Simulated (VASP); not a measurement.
# PtSeO in VASP: further runs, part 2 of 2

VASP 6.6.1.

## (5) Single point, LDA

This run uses another cell than the first one.

The input, INCAR:

```
SYSTEM = PtSeO
  PREC = Accurate
  ENCUT = 520
  EDIFF = 1E-7
  ISMEAR = 0
  SIGMA = 0.01
  LREAL = .False.
  LASPH = .True.
  NELM = 60
  ALGO = Normal
  ISIF = 2
  LWAVE = .False.
  LCHARG = .False.
  LDIPOL = .True.
  IDIPOL = 3
  DIPOL = 0.5 0.5 0.307
  GGA = CA
  NBANDS = 18
```

The input, KPOINTS:

```
regular mesh
0
Gamma
  12 12 1
  0 0 0
```

The input, POSCAR:

```
PtSeO
1.0
    3.4379100751      0.0000000000      0.0000000000
   -1.7189550376      2.9773174610      0.0000000000
    0.0000000000      0.0000000000     29.2963762120
Pt O Se
1 1 1
Direct
    0.0000000000      0.0000000000      0.3114578267
    0.3333333333      0.6666666667      0.3434677413
    0.6666666667      0.3333333333      0.2666901228
```

Potentials or basis: VASP PAW LDA potentials, release 64 (Pt, O, Se).

On the command line:

```sh
$ cat potpaw_LDA.64/Pt/POTCAR potpaw_LDA.64/O/POTCAR potpaw_LDA.64/Se/POTCAR > POTCAR
$ mpirun -np 1 vasp_std > vasp.out
```

OUTCAR:

```text
SYSTEM = PtSeO
   PREC = Accurate
   ENCUT = 520
   EDIFF = 1E-7
   ISMEAR = 0
   LREAL = .False.
   LASPH = .True.
   NELM = 60
   ISIF = 2
   GGA = CA

 ion  position               nearest neighbor table
   1  0.000  0.000  0.311-   2 2.20   2 2.20   2 2.20   3 2.38   3 2.38   3 2.38
   2  0.333  0.667  0.343-   1 2.20   1 2.20   1 2.20
   3  0.667  0.333  0.267-   1 2.38   1 2.38   1 2.38

  LATTYP: Found a hexagonal cell.
 ALAT       =     3.4379100751
 C/A-ratio  =     8.5215655942

  Lattice vectors:

 A1 = (   3.4379100751,   0.0000000000,   0.0000000000)
 A2 = (  -1.7189550376,   2.9773174610,   0.0000000000)
 A3 = (   0.0000000000,   0.0000000000,  29.2963762120)

Analysis of symmetry for initial positions (statically):
=====================================================================
 Subroutine PRICEL returns:
 Original cell was already a primitive cell.

 Routine SETGRP: Setting up the symmetry group for a
 hexagonal supercell.

 Subroutine GETGRP returns: Found  6 space group operations
 (whereof  6 operations were pure point group operations)
 out of a pool of 24 trial point group operations.

The static configuration has the point symmetry C_3v.

Analysis of symmetry for dynamics (positions and initial velocities):
=====================================================================
 Subroutine PRICEL returns:
 Original cell was already a primitive cell.

 Routine SETGRP: Setting up the symmetry group for a
 hexagonal supercell.

 Subroutine GETGRP returns: Found  6 space group operations
 (whereof  6 operations were pure point group operations)
 out of a pool of 24 trial point group operations.

The dynamic configuration has the point symmetry C_3v.

 Subroutine INISYM returns: Found  6 space group operations
 (whereof  6 operations are pure point group operations),
 and found     1 'primitive' translations

----------------------------------------------------------------------------------------

                                     Primitive cell

  volume of cell :     299.8704

  direct lattice vectors                    reciprocal lattice vectors
     3.437910075  0.000000000  0.000000000     0.290874391  0.167936408  0.000000000
    -1.718955038  2.977317461  0.000000000     0.000000000  0.335872816  0.000000000
     0.000000000  0.000000000 29.296376212     0.000000000  0.000000000  0.034133914

  length of vectors
     3.437910075  3.437910075 29.296376212     0.335872816  0.335872816  0.034133914

  position of ions in fractional coordinates (direct lattice)
     0.000000000  0.000000000  0.311457827
     0.333333333  0.666666667  0.343467741
     0.666666667  0.333333333  0.266690123

  ion indices of the primitive-cell ions
   primitive index   ion index
                 1           1
                 2           2
                 3           3

----------------------------------------------------------------------------------------

 KPOINTS: regular mesh

Automatic generation of k-mesh.
 Grid dimensions read from file:
 generate k-points for:   12   12    1

 Generating k-lattice:

  Cartesian coordinates                     Fractional coordinates (reciprocal lattice)
     0.024239533  0.013994701  0.000000000     0.083333333  0.000000000  0.000000000
     0.000000000  0.027989401  0.000000000     0.000000000  0.083333333  0.000000000
     0.000000000  0.000000000  0.034133914     0.000000000  0.000000000  1.000000000

  Length of vectors
     0.027989401  0.027989401  0.034133914

  Shift w.r.t. Gamma in fractional coordinates (k-lattice)
     0.000000000  0.000000000  0.000000000

 Subroutine IBZKPT returns following result:
 ===========================================

 Found     19 irreducible k-points:

 Following reciprocal coordinates:
            Coordinates               Weight
  0.000000  0.000000  0.000000      1.000000
  0.083333  0.000000  0.000000      6.000000
  0.166667  0.000000  0.000000      6.000000
  0.250000  0.000000  0.000000      6.000000
  0.333333  0.000000  0.000000      6.000000
  0.416667  0.000000  0.000000      6.000000
[... 11 lines left out ...]
  0.333333  0.250000  0.000000     12.000000
  0.333333  0.333333  0.000000      2.000000
   k-points           NKPTS =     19   k-points in BZ     NKDIM =     19   number of bands    NBANDS=     18
   number of dos      NEDOS =    301   number of ions     NIONS =      3
   total plane-waves  NPLWV = 175616
   dimension x,y,z NGX =    28 NGY =   28 NGZ =  224
   dimension x,y,z NGXF=    56 NGYF=   56 NGZF=  448
   ions per type =               1   1   1
   NGX,Y,Z   is equivalent  to a cutoff of  13.54, 13.54, 12.71 a.u.
   NGXF,Y,Z  is equivalent  to a cutoff of  27.08, 27.08, 25.42 a.u.
 SYSTEM =  PtSeO
   PREC   = accura    normal or accurate (medium, high low for compatibility)
   ISTART =      0    job   : 0-new  1-cont  2-samecut
   ICHARG =      2    charge: 1-file 2-atom 10-const
   ISPIN  =      1    spin polarized calculation?
   LNONCOLLINEAR =      F non collinear calculations
   LSORBIT =      F    spin-orbit coupling
   LASPH  =      T    aspherical Exc in radial PAW
   ENCUT  =  520.0 eV  38.22 Ry    6.18 a.u.   6.39  6.39 54.47*2*pi/ulx,y,z
   NELM   =     60;   NELMIN=  2; NELMDL= -5     # of ELM steps
   EDIFF  = 0.1E-06   stopping-criterion for ELM
   LREAL  =      F    real-space projection
   EDIFFG = 0.1E-05   stopping-criterion for IOM
   NSW    =      0    number of steps for IOM
   IBRION =     -1    ionic relax: 0-MD 1-quasi-New 2-CG
   NFREE  =      0    steps in history (QN), initial steepest desc. (CG)
   ISIF   =      2    stress and relaxation
   ISYM   =      2    0-nonsym 1-usesym 2-fastsym
   POTIM  = 0.5000    time-step for ionic-motion
   TEBEG  =    0.0;   TEEND  =   0.0 temperature during run
   PSTRESS=    0.0 pullay stress
   NELECT =      22.0000    total number of electrons
   NUPDOWN=      -1.0000    fix difference up-down
   EMIN   =  10.00;   EMAX   =-10.00  energy-range for DOS
   EFERMI =   0.00;   METHOD = LEGACY
   ISMEAR =     0;   SIGMA  =   0.01  broadening in eV -4-tet -1-fermi 0-gaus
   EFERMI_NEDOS =   21; number of points for ismear=-14 and -15
   IALGO  =     38    algorithm
   IMIX   =      4    mixing-type and parameters
     AMIX     =   0.40;   BMIX     =  1.00
     AMIX_MAG =   1.60;   BMIX_MAG =  1.00
  volume/ion in A,a.u.               =      99.96       674.54
  Fermi-wavevector in a.u.,A,eV,Ry     =   0.685338  1.295100  6.390487  0.469688
  Thomas-Fermi vector in A             =   1.765250
   LORBIT       =      0    0 simple, 1 ext, 2 COOP (PROOUT), +10 PAW based schemes
   GGA     = CA    functional components
   LHFCALC =     F    Hartree Fock is set to
   AEXX    =    0.0000 exact exchange contribution
   IVDW    =     0    specifies the selected vdW correction
   LEPSILON=     F    determine dielectric tensor
   LRPA    =     F    only Hartree local field effects (RPA)
 non-spin polarized calculation
 Gauss-broadening in eV      SIGMA  =   0.01
  energy-cutoff  :      520.00
  volume of cell :      299.87
 maximum number of plane-waves:      8131
 NGX is ok and might be reduce to    28
   NGX = 13   NGY = 13   NGZ =109

 number of electron      21.9999999 magnetization

 dipolmoment           0.000000      0.000000      0.161942 electrons x Angstroem

 Free energy of the ion-electron system (eV)
  ---------------------------------------------------
  ext. energy  EPLUGINS =         0.00000000
  ---------------------------------------------------
  free energy    TOTEN  =       -17.82469834 eV

  energy without entropy =      -17.82469834  energy(sigma->0) =      -17.82469834

 E-fermi :  -4.5749     XC(G=0):  -2.1820

 val. band max:       -4.6409949101   @ k =   0.1667   0.0833   0.0000
 cond. band min:      -3.8990957686   @ k =   0.3333   0.3333   0.0000
 fundamental gap:      0.7418991416
 Fermi energy:        -4.5748518419

 k-point     1 :       0.0000    0.0000    0.0000
  band No.  band energies     occupation
      1     -21.7480      2.00000
      2     -18.8338      2.00000
      3     -10.6116      2.00000
      4     -10.6116      2.00000
      5     -10.2806      2.00000
      6      -7.6044      2.00000
[... 376 lines left out ...]
      5      -9.4401      2.00000
      6      -8.7010      2.00000
[... 10 lines left out ...]
     17       4.7707      0.00000
     18       6.0291      0.00000

------------------------ aborting loop because EDIFF is reached ----------------------------------------

 vacuum level on the upper side and lower side of the slab       (xc-potential included)         1.309        -1.504

  FORCE on cell =-STRESS in cart. coord.  units (eV):
  Direction    XX          YY          ZZ          XY          YZ          ZX
  --------------------------------------------------------------------------------------
  -------------------------------------------------------------------------------------
  Total       -1.4861539     -1.4861539     -1.0084632      0.0000000      0.0000000      0.0000000
  in kB       -7.9403714     -7.9403714     -5.3881179      0.0000000      0.0000000      0.0000000
  external PRESSURE =      -7.0896202 kB  Pullay stress =       0.0000000 kB

 VOLUME and BASIS-vectors are now :
 -----------------------------------------------------------------------------
  energy-cutoff  :      520.00
  volume of cell :      299.87
      direct lattice vectors                 reciprocal lattice vectors
     3.437910075  0.000000000  0.000000000     0.290874391  0.167936408  0.000000000
    -1.718955038  2.977317461  0.000000000     0.000000000  0.335872816  0.000000000
     0.000000000  0.000000000 29.296376212     0.000000000  0.000000000  0.034133914

 POSITION                                       TOTAL-FORCE (eV/Angst)
 -----------------------------------------------------------------------------------
      0.00000      0.00000      9.12459        -0.000000      0.000000     -0.092431
     -0.00000      1.98488     10.06236         0.000000      0.000000     -0.382362
      1.71896      0.99244      7.81305        -0.000000      0.000000      0.474794
 -----------------------------------------------------------------------------------
    total drift:                                0.000001     -0.000000     -0.000005

  FREE ENERGIE OF THE ION-ELECTRON SYSTEM (eV)
  ---------------------------------------------------
  free  energy   TOTEN  =       -17.8246983439 eV

  energy  without entropy=      -17.8246983439  energy(sigma->0) =      -17.82469834

 vacuum level on the upper side and lower side of the slab         3.239         0.369
```

OSZICAR:

```text
N       E                     dE             d eps       ncg     rms          rms(c)
DAV:   1     0.186669492855E+03    0.18667E+03   -0.72621E+03   684   0.871E+02
DAV:   2     0.424059424884E+01   -0.18243E+03   -0.17063E+03  1084   0.176E+02
DAV:   3    -0.205029611587E+02   -0.24744E+02   -0.24289E+02   828   0.818E+01
[... 18 lines left out ...]
DAV:  22    -0.178246972482E+02   -0.14804E-05   -0.49442E-08   644   0.100E-03    0.131E-04
DAV:  23    -0.178246979605E+02   -0.71236E-06   -0.14163E-08   644   0.444E-04    0.140E-04
DAV:  24    -0.178246981990E+02   -0.23849E-06   -0.32663E-09   678   0.257E-04    0.430E-05
DAV:  25    -0.178246983158E+02   -0.11676E-06   -0.12200E-09   636   0.151E-04    0.411E-05
DAV:  26    -0.178246983439E+02   -0.28166E-07    0.60104E-11   670   0.104E-04
   1 F= -.17824698E+02 E0= -.17824698E+02  d E =-.470227E-22
```

stdout:

```text
POSCAR found type information on POSCAR PtO Se
 POSCAR found :  3 types and       3 ions
 scaLAPACK will be used
 LDA part: xc-table for (Slater(with rela. corr.)+CA(PZ))
 , standard interpolation
 POSCAR, INCAR and KPOINTS ok, starting setup
 FFT: planning ... GRIDC
 FFT: planning ... GRID_SOFT
 FFT: planning ... GRID
 WAVECAR not read
 entering main loop
```

It took 2.3 min on 1 thread of Intel Xeon 6975P-C (Granite Rapids), shared host; peak memory 0.42 GiB.

Results:

- Free energy: -17.8247 eV
- Largest force: 0.475 eV/Å
- Band gap on the k mesh: 0.74 eV (least direct gap 1.12 eV)

Forces on the atoms (eV/Å):
```
Pt   0.000  0.000 -0.092
O    0.000  0.000 -0.382
Se   0.000  0.000  0.475
```

Caveat: spin-orbit coupling is left out, which moves the levels of the heavy elements.

## (6) Single point, PBEsol

This run uses another cell than the first one.

The input, INCAR:

```
SYSTEM = PtSeO
PREC = Accurate
ENCUT = 520
EDIFF = 1E-6
ISMEAR = -1
SIGMA = 0.02
LREAL = .FALSE.
LASPH = .TRUE.
NELM = 100
ALGO = Normal
ISIF = 2
LWAVE = .FALSE.
LCHARG = .FALSE.
LDIPOL = .TRUE.
IDIPOL = 3
DIPOL = 0.5 0.5 0.307
GGA = PS
NBANDS = 18
```

The input, KPOINTS:

```
Automatic mesh
0
G
  12 12 1
  0 0 0
```

The input, POSCAR:

```
PtSeO
1.0
    3.4339136933      0.0000000000      0.0000000000
   -1.7169568467      2.9738564928      0.0000000000
    0.0000000000      0.0000000000     29.2963762120
Pt O Se
1 1 1
Direct
    0.0000000000      0.0000000000      0.3113747538
    0.3333333333      0.6666666667      0.3431827952
    0.6666666667      0.3333333333      0.2670581418
```

Potentials or basis: VASP PAW PBE potentials, release 64 (Pt, O, Se).

On the command line:

```sh
$ cat potpaw_PBE.64/Pt/POTCAR potpaw_PBE.64/O/POTCAR potpaw_PBE.64/Se/POTCAR > POTCAR
$ mpirun -np 1 vasp_std > vasp.out
```

OUTCAR:

```text
SYSTEM = PtSeO
   PREC = Accurate
   ENCUT = 520
   EDIFF = 1E-6
   ISMEAR = -1
   LREAL = .FALSE.
   LASPH = .TRUE.
   NELM = 100
   ISIF = 2
   GGA = PS

 ion  position               nearest neighbor table
   1  0.000  0.000  0.311-   2 2.19   2 2.19   2 2.19   3 2.37   3 2.37   3 2.37
   2  0.333  0.667  0.343-   1 2.19   1 2.19   1 2.19
   3  0.667  0.333  0.267-   1 2.37   1 2.37   1 2.37

  LATTYP: Found a hexagonal cell.
 ALAT       =     3.4339136933
 C/A-ratio  =     8.5314829750

  Lattice vectors:

 A1 = (   3.4339136933,   0.0000000000,   0.0000000000)
[... 587 lines left out ...]
  --------------------------------------------------------------------------------------
  -------------------------------------------------------------------------------------
  Total        0.0514139      0.0514139      0.0209002     -0.0000000      0.0000000     -0.0000000
  in kB        0.2753389      0.2753389      0.1119277     -0.0000000      0.0000000     -0.0000000
  external PRESSURE =       0.2208685 kB  Pullay stress =       0.0000000 kB

 VOLUME and BASIS-vectors are now :
 -----------------------------------------------------------------------------
  energy-cutoff  :      520.00
  volume of cell :      299.17
      direct lattice vectors                 reciprocal lattice vectors
     3.433913693  0.000000000  0.000000000     0.291212910  0.168131852  0.000000000
    -1.716956847  2.973856493  0.000000000     0.000000000  0.336263704  0.000000000
     0.000000000  0.000000000 29.296376212     0.000000000  0.000000000  0.034133914

 POSITION                                       TOTAL-FORCE (eV/Angst)
 -----------------------------------------------------------------------------------
      0.00000      0.00000      9.12215         0.000000     -0.000000      0.028917
     -0.00000      1.98257     10.05401        -0.000000     -0.000000      0.005962
      1.71696      0.99129      7.82384         0.000000      0.000000     -0.034879
 -----------------------------------------------------------------------------------
    total drift:                                0.000000     -0.000000     -0.000270

  FREE ENERGIE OF THE ION-ELECTRON SYSTEM (eV)
  ---------------------------------------------------
  free  energy   TOTEN  =       -16.6588027779 eV

  energy  without entropy=      -16.6588027777  energy(sigma->0) =      -16.65880278

 vacuum level on the upper side and lower side of the slab         3.093         0.358
```

OSZICAR:

```text
N       E                     dE             d eps       ncg     rms          rms(c)
DAV:   1     0.188975570223E+03    0.18898E+03   -0.72634E+03   684   0.873E+02
DAV:   2     0.424302265907E+01   -0.18473E+03   -0.17266E+03  1124   0.174E+02
DAV:   3    -0.192780894525E+02   -0.23521E+02   -0.23312E+02   880   0.804E+01
[... 15 lines left out ...]
DAV:  19    -0.166587923762E+02   -0.10645E-04   -0.11539E-06   650   0.417E-03    0.810E-04
DAV:  20    -0.166587963320E+02   -0.39558E-05   -0.19820E-07   638   0.190E-03    0.400E-04
DAV:  21    -0.166588002010E+02   -0.38690E-05   -0.10901E-07   616   0.140E-03    0.388E-04
DAV:  22    -0.166588020246E+02   -0.18236E-05   -0.45154E-08   610   0.749E-04    0.197E-04
DAV:  23    -0.166588027779E+02   -0.75332E-06   -0.11876E-08   632   0.399E-04
   1 F= -.16658803E+02 E0= -.16658803E+02  d E =-.154407E-09
```

Run time: 2.6 min. Hardware: 1 thread of Intel Xeon 6975P-C (Granite Rapids), shared host; peak memory 0.49 GiB.

Results:

```yaml
Free_energy: -16.6588 eV
Largest_force: 0.035 eV/Å
Band_gap_on_the_k_mesh: 0.80 eV (least direct gap 1.19 eV)
```

Forces in eV/Å, atoms in the order of the input:
```
Pt   0.000  0.000  0.029
O    0.000  0.000  0.006
Se   0.000  0.000 -0.035
```

Levels at points of the mesh, in eV from the valence-band top:
```tsv
k point	band 9	band 10	band 11	band 12	band 13	band 14
(0.00, 0.00, 0.00)	-0.85	-0.85	-0.44	3.24	3.24	3.96
(0.50, 0.00, 0.00)	-1.97	-1.83	-1.04	2.11	2.78	5.16
```

Caveat: the PAW data sets were made with another functional, which shifts forces and pressure a little; spin-orbit coupling is left out, which moves the levels of the heavy elements.

## (7) Summary

```csv
task,level,potentials or basis,cell,cutoff (eV),smearing,gap on the mesh (eV),largest force (eV/Å)
relaxation of cell and atoms,LDA,"VASP PAW LDA potentials, release 64 (Pt, O, Se)","relaxed from a = 3.481, b = 3.481, c = 29.296 Å, angles 90.0, 90.0, 120.0°, 3 atoms, atomic positions A",600,fermi-dirac 0.02 eV,0.74,-
single point,LDA,"VASP PAW LDA potentials, release 64 (Pt, O, Se)","a = 3.408, b = 3.408, c = 29.296 Å, angles 90.0, 90.0, 120.0°, 3 atoms, atomic positions B",520,fermi-dirac 0.02 eV,0.75,0.08
single point,PBE,"VASP PAW PBE potentials, release 64 (Pt, O, Se)","a = 3.438, b = 3.438, c = 29.296 Å, angles 90.0, 90.0, 120.0°, 3 atoms, atomic positions A",520,fermi-dirac 0.02 eV,0.81,0.34
single point,LDA,"VASP PAW LDA potentials, release 64 (Pt, O, Se)","a = 3.438, b = 3.438, c = 29.296 Å, angles 90.0, 90.0, 120.0°, 3 atoms, atomic positions A",520,gaussian 0.01 eV,0.74,0.47
single point,PBEsol,"VASP PAW PBE potentials, release 64 (Pt, O, Se)","a = 3.434, b = 3.434, c = 29.296 Å, angles 90.0, 90.0, 120.0°, 3 atoms, atomic positions C",520,fermi-dirac 0.02 eV,0.80,0.03
```

Alike in all rows: no spin polarisation; k mesh 12 × 12 × 1.

Caveats: spin-orbit coupling is left out, which moves the levels of the heavy elements; the PAW data sets were made with another functional, which shifts forces and pressure a little (at least some runs).

Absolute energies hang on the potentials; compare differences alone.

Checking the settings:

There is a fault in the input of one of the VASP runs behind these results (PtSeO, LDA, 12×12×1 mesh; its input isn't in this part, but step 7 uses its results). ISIF = 3 relaxes the whole cell, including the vector across the vacuum. That length has no physical value to relax to, so the relaxed volume means nothing, and if the vacuum shrinks the periodic images begin to interact. Only the in-plane vectors should relax.

So the calculation was run again with this line in the INCAR, and nothing else changed:

```
LATTICE_CONSTRAINTS = .TRUE. .TRUE. .FALSE.
```

|  | first run | second run |
| --- | --- | --- |
| length of the vector across the vacuum (Å) | 21.248 | 29.296 |
| relaxed length of the first cell vector (Å) | 3.410 | 3.411 |
| relaxed length of the second cell vector (Å) | 3.410 | 3.411 |
| gap on the k mesh (eV) | 0.74 | 0.74 |

The first run's third vector and volume are artefacts of the relaxation. The in-plane vectors agree to 0.002 Å, so those stand. The table's cell vectors are those of the input file, which needn't be the axes named or drawn above.

Both runs used VASP 6.6.1, the later one in a build with local bug fixes that don't change this comparison. The second took 16 min on one core of an Intel Xeon Platinum 8375C, on a shared host.
